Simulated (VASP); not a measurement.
# MgSiN (P4/mmm) in VASP: notebook, part 2 of 2

VASP 6.6.1.

## (5) Single point, PBE

File INCAR:

```
PREC = Accurate ; ENCUT = 520
EDIFF = 1E-6 ; ISMEAR = 0
SIGMA = 0.1 ; LREAL = F
LASPH = T ; NELM = 60
ALGO = Normal ; ISIF = 2
LWAVE = F ; LCHARG = F
GGA = PE ; NBANDS = 12
```

File KPOINTS:

```
regular mesh
0
Gamma
  16 16 12
```

File POSCAR:

```
MgSiN
1.0
    3.0669793163      0.0000000000      0.0000000000
    0.0000000000      3.0669793163      0.0000000000
    0.0000000000      0.0000000000      3.8247606258
Mg Si N
1 1 1
Direct
    0.0000000000      0.0000000000      0.0000000000
    0.5000000000      0.5000000000      0.5000000000
    0.5000000000      0.5000000000      0.0000000000
```

Potentials or basis: VASP PAW PBE potentials, release 64 (Mg, Si, N).

Started as:

```
$ cat potpaw_PBE.64/Mg/POTCAR potpaw_PBE.64/Si/POTCAR potpaw_PBE.64/N/POTCAR > POTCAR
$ mpirun -np 1 vasp_std > vasp.out
```

OUTCAR:

```text
PREC = Accurate
   ENCUT = 520
   EDIFF = 1E-6
   ISMEAR = 0
   LREAL = F
   LASPH = T
   NELM = 60
   ISIF = 2
   GGA = PE

 ion  position               nearest neighbor table
   1  0.000  0.000  0.000-   3 2.17   3 2.17   3 2.17   3 2.17   2 2.89   2 2.89   2 2.89   2 2.89
                             2 2.89   2 2.89   2 2.89   2 2.89
   2  0.500  0.500  0.500-   3 1.91   3 1.91   1 2.89   1 2.89   1 2.89   1 2.89   1 2.89   1 2.89
                             1 2.89   1 2.89
   3  0.500  0.500  0.000-   2 1.91   2 1.91   1 2.17   1 2.17   1 2.17   1 2.17

  LATTYP: Found a simple tetragonal cell.
 ALAT       =     3.0669793163
 C/A-ratio  =     1.2470774111

  Lattice vectors:

 A1 = (   3.0669793163,   0.0000000000,   0.0000000000)
 A2 = (   0.0000000000,   3.0669793163,   0.0000000000)
 A3 = (   0.0000000000,   0.0000000000,   3.8247606258)

Analysis of symmetry for initial positions (statically):
=====================================================================
 Subroutine PRICEL returns:
 Original cell was already a primitive cell.

 Routine SETGRP: Setting up the symmetry group for a
 simple tetragonal supercell.

 Subroutine GETGRP returns: Found 16 space group operations
 (whereof 16 operations were pure point group operations)
 out of a pool of 16 trial point group operations.

The static configuration has the point symmetry D_4h.

Analysis of symmetry for dynamics (positions and initial velocities):
=====================================================================
 Subroutine PRICEL returns:
 Original cell was already a primitive cell.

 Routine SETGRP: Setting up the symmetry group for a
 simple tetragonal supercell.

 Subroutine GETGRP returns: Found 16 space group operations
 (whereof 16 operations were pure point group operations)
 out of a pool of 16 trial point group operations.

The dynamic configuration has the point symmetry D_4h.

 Subroutine INISYM returns: Found 16 space group operations
 (whereof 16 operations are pure point group operations),
 and found     1 'primitive' translations

----------------------------------------------------------------------------------------

                                     Primitive cell

  volume of cell :      35.9771

  direct lattice vectors                    reciprocal lattice vectors
     3.066979316  0.000000000  0.000000000     0.326053715  0.000000000  0.000000000
     0.000000000  3.066979316  0.000000000     0.000000000  0.326053715  0.000000000
     0.000000000  0.000000000  3.824760626     0.000000000  0.000000000  0.261454271

  length of vectors
     3.066979316  3.066979316  3.824760626     0.326053715  0.326053715  0.261454271

  position of ions in fractional coordinates (direct lattice)
     0.000000000  0.000000000  0.000000000
     0.500000000  0.500000000  0.500000000
     0.500000000  0.500000000  0.000000000

  ion indices of the primitive-cell ions
   primitive index   ion index
                 1           1
                 2           2
                 3           3

----------------------------------------------------------------------------------------

 KPOINTS: regular mesh
[... 27 lines left out ...]
  0.125000  0.000000  0.000000      4.000000
  0.187500  0.000000  0.000000      4.000000
  0.250000  0.000000  0.000000      4.000000
  0.312500  0.000000  0.000000      4.000000
[... 16 lines left out ...]
  0.437500  0.125000  0.000000      8.000000
  0.500000  0.125000  0.000000      4.000000
 [... further k-points ...]
   k-points           NKPTS =    315   k-points in BZ     NKDIM =    315   number of bands    NBANDS=     12
   number of dos      NEDOS =    301   number of ions     NIONS =      3
   total plane-waves  NPLWV =  16128
   dimension x,y,z NGX =    24 NGY =   24 NGZ =   28
   dimension x,y,z NGXF=    48 NGYF=   48 NGZF=   56
   ions per type =               1   1   1
   NGX,Y,Z   is equivalent  to a cutoff of  13.01, 13.01, 12.17 a.u.
   NGXF,Y,Z  is equivalent  to a cutoff of  26.02, 26.02, 24.34 a.u.
 SYSTEM =  unknown system
   PREC   = accura    normal or accurate (medium, high low for compatibility)
   ISTART =      0    job   : 0-new  1-cont  2-samecut
   ICHARG =      2    charge: 1-file 2-atom 10-const
   ISPIN  =      1    spin polarized calculation?
   LNONCOLLINEAR =      F non collinear calculations
   LSORBIT =      F    spin-orbit coupling
   LASPH  =      T    aspherical Exc in radial PAW
   ENCUT  =  520.0 eV  38.22 Ry    6.18 a.u.   5.70  5.70  7.11*2*pi/ulx,y,z
   NELM   =     60;   NELMIN=  2; NELMDL= -5     # of ELM steps
   EDIFF  = 0.1E-05   stopping-criterion for ELM
   LREAL  =      F    real-space projection
   EDIFFG = 0.1E-04   stopping-criterion for IOM
   NSW    =      0    number of steps for IOM
   IBRION =     -1    ionic relax: 0-MD 1-quasi-New 2-CG
   NFREE  =      0    steps in history (QN), initial steepest desc. (CG)
   ISIF   =      2    stress and relaxation
   ISYM   =      2    0-nonsym 1-usesym 2-fastsym
   POTIM  = 0.5000    time-step for ionic-motion
   TEBEG  =    0.0;   TEEND  =   0.0 temperature during run
   PSTRESS=    0.0 pullay stress
   NELECT =      11.0000    total number of electrons
   NUPDOWN=      -1.0000    fix difference up-down
   EMIN   =  10.00;   EMAX   =-10.00  energy-range for DOS
   EFERMI =   0.00;   METHOD = LEGACY
   ISMEAR =     0;   SIGMA  =   0.10  broadening in eV -4-tet -1-fermi 0-gaus
   EFERMI_NEDOS =   21; number of points for ismear=-14 and -15
   IALGO  =     38    algorithm
   IMIX   =      4    mixing-type and parameters
     AMIX     =   0.40;   BMIX     =  1.00
     AMIX_MAG =   1.60;   BMIX_MAG =  1.00
  volume/ion in A,a.u.               =      11.99        80.93
  Fermi-wavevector in a.u.,A,eV,Ry     =   1.102885  2.084151 16.549532  1.216356
  Thomas-Fermi vector in A             =   2.239335
   LORBIT       =      0    0 simple, 1 ext, 2 COOP (PROOUT), +10 PAW based schemes
   GGA     = PE    functional components
   LHFCALC =     F    Hartree Fock is set to
   AEXX    =    0.0000 exact exchange contribution
   IVDW    =     0    specifies the selected vdW correction
   LEPSILON=     F    determine dielectric tensor
   LRPA    =     F    only Hartree local field effects (RPA)
 non-spin polarized calculation
 Gauss-broadening in eV      SIGMA  =   0.10
  energy-cutoff  :      520.00
  volume of cell :       35.98
 maximum number of plane-waves:       986
 NGX is ok and might be reduce to    24
   NGX = 11   NGY = 11   NGZ = 15

 number of electron      11.0000002 magnetization

 Free energy of the ion-electron system (eV)
  ---------------------------------------------------
  ext. energy  EPLUGINS =         0.00000000
  ---------------------------------------------------
  free energy    TOTEN  =       -16.03928365 eV

  energy without entropy =      -16.03472456  energy(sigma->0) =      -16.03700410

 E-fermi :   7.2631     XC(G=0): -10.8149

 val. band max:        7.2600791828   @ k =   0.2500   0.1875   0.4167
 cond. band min:       7.2651636312   @ k =   0.4375   0.3750   0.0833
 fundamental gap:      0.0050844485
 Fermi energy:         7.2630640228

 k-point     1 :       0.0000    0.0000    0.0000
  band No.  band energies     occupation
      1      -9.5768      2.00000
      2       0.1155      2.00000
      3       0.5331      2.00000
      4       4.3189      2.00000
      5       4.3189      2.00000
      6      11.5470      0.00000
      7      11.6113      0.00000
      8      12.9129      0.00000
      9      12.9129      0.00000
     10      14.1138      0.00000
     11      18.3378      0.00000
     12      18.3378      0.00000
[... 331 lines left out ...]
 k-point    24 :       0.5000    0.1250    0.0000
  band No.  band energies     occupation
      1      -8.5276      2.00000
      2      -0.4154      2.00000
      3       0.9075      2.00000
      4       3.0045      2.00000
      5       4.5089      2.00000
      6       6.6849      2.00000
      7      11.0149      0.00000
      8      12.7550      0.00000
      9      13.3382      0.00000
     10      15.7829      0.00000
     11      16.4125      0.00000
     12      19.4387      0.00000

 [... further k-points ...]
[... 5 lines left out ...]
  --------------------------------------------------------------------------------------
  -------------------------------------------------------------------------------------
  Total       -0.0905833     -0.0905833     -0.0176407      0.0000000      0.0000000     -0.0000000
  in kB       -4.0339714     -4.0339714     -0.7855978      0.0000000      0.0000000     -0.0000000
  external PRESSURE =      -2.9511802 kB  Pullay stress =       0.0000000 kB

 VOLUME and BASIS-vectors are now :
 -----------------------------------------------------------------------------
  energy-cutoff  :      520.00
  volume of cell :       35.98
      direct lattice vectors                 reciprocal lattice vectors
     3.066979316  0.000000000  0.000000000     0.326053715  0.000000000  0.000000000
     0.000000000  3.066979316  0.000000000     0.000000000  0.326053715  0.000000000
     0.000000000  0.000000000  3.824760626     0.000000000  0.000000000  0.261454271

 POSITION                                       TOTAL-FORCE (eV/Angst)
 -----------------------------------------------------------------------------------
      0.00000      0.00000      0.00000         0.000000      0.000000      0.000000
      1.53349      1.53349      1.91238         0.000000      0.000000      0.000000
      1.53349      1.53349      0.00000         0.000000      0.000000      0.000000
 -----------------------------------------------------------------------------------
    total drift:                                0.000000     -0.000000     -0.000000

  FREE ENERGIE OF THE ION-ELECTRON SYSTEM (eV)
  ---------------------------------------------------
  free  energy   TOTEN  =       -16.0392836475 eV

  energy  without entropy=      -16.0347245566  energy(sigma->0) =      -16.03700410
```

stdout:

```text
POSCAR found type information on POSCAR MgSiN
 POSCAR found :  3 types and       3 ions
 scaLAPACK will be used
 LDA part: xc-table for (Slater+PW92), standard interpolation
 POSCAR, INCAR and KPOINTS ok, starting setup
 FFT: planning ... GRIDC
 FFT: planning ... GRID_SOFT
 FFT: planning ... GRID
 WAVECAR not read
 entering main loop
```

Wall time 2.4 min (1 thread of Intel Xeon 8259CL, shared host); peak memory 0.27 GiB.

Results:

| Item | Value |
| --- | --- |
| Free energy | -16.0393 eV |
| Pressure | -0.3 GPa |
| Band gap on the k mesh | zero (an odd number of electrons rules out a gap without spin polarisation) |

Stress tensor (GPa, compression positive):
```
-0.40  0.00  0.00
 0.00 -0.40  0.00
 0.00  0.00 -0.08
```

Levels at points of the mesh, in eV from the Fermi level:
```
           k point  band 1  band 2  band 3  band 4  band 5  band 6  band 7  band 8  band 9  band 10
(0.00, 0.00, 0.00)  -16.84   -7.15   -6.73   -2.94   -2.94    4.28    4.35    5.65    5.65     6.85
(0.50, 0.00, 0.00)  -15.88   -7.85   -6.44   -4.04   -2.64   -0.67    3.56    6.71    7.17     8.66
(0.50, 0.50, 0.00)  -15.22   -6.36   -6.36   -5.79   -1.06   -0.14    1.06    1.06    5.57     5.57
(0.00, 0.00, 0.50)  -16.15  -11.30   -2.53   -2.53   -0.86    2.37    3.41    3.41    6.32     7.33
(0.50, 0.00, 0.50)  -15.36   -9.56   -6.27   -4.69   -2.36    1.02    5.22    5.68    7.16     9.18
(0.50, 0.50, 0.50)  -14.83   -8.07   -5.26   -5.26   -2.52   -2.52    1.19    3.91    4.49     8.59
```

## (6) Summary

| potentials or basis | cell | k mesh | cutoff (eV) | mended | gap on the mesh (eV) | pressure (GPa) |
| --- | --- | --- | --- | --- | --- | --- |
| VASP PAW PBE potentials, release 64 (Mg_sv, Si, N) | a = 3.068, b = 3.068, c = 3.821 Å, 3 atoms | 14 × 14 × 14 | 600 | - | none | -0.1 |
| VASP PAW PBE potentials, release 64 (Mg_sv, Si, N) | a = 3.068, b = 3.068, c = 3.821 Å, 3 atoms | 14 × 14 × 14 | 750 | yes | none | -0.3 |
| VASP PAW PBE potentials, release 64 (Mg_sv, Si, N) | a = 3.067, b = 3.067, c = 3.825 Å, 3 atoms | 16 × 16 × 12 | 750 | yes | none | -0.3 |
| VASP PAW PBE potentials, release 64 (Mg, Si, N) | a = 3.067, b = 3.067, c = 3.825 Å, 3 atoms | 16 × 16 × 12 | 520 | - | none | -0.3 |

Alike in all rows: task single point; level PBE; no spin polarisation; smearing gaussian 0.1 eV.

Caveats: the cutoff is under 1.25 times the usual one of these potentials, so pressure, stress and relaxed cells hold a basis-set (Pulay) error (at least some runs).

Absolute energies hang on the potentials; compare differences alone.

The «fundamental gap» in VASP's log is the distance between the sampled levels on either side of the Fermi energy, which even a metal has on a finite mesh.

A second look at the settings:

A setting needs another look in one of the VASP runs behind these results (MgSiN, PBE, 14×14×14 mesh, Mg_sv; its input isn't in this part, but step 6 uses its results). ENCUT = 600 eV leaves little margin over the default cutoff (ENMAX) of the Mg_sv potential. An incomplete basis shows most in the stress, where it acts as a false pressure (Pulay stress), and so also in a relaxed cell. The usual choice for stresses is about 1.3 times the largest ENMAX.

The run was repeated with this line in the INCAR, and nothing else changed:

```
ENCUT = 650
```

|  | first run | second run |
| --- | --- | --- |
| pressure (GPa) | -0.09 | -0.26 |

Here the changes are small in absolute terms, which could only be known by checking.

Both runs used VASP 6.6.1, the later one in a build with local bug fixes that don't change this comparison. The second took 83 s on one core of an Intel Xeon 6975P-C, on a shared host.
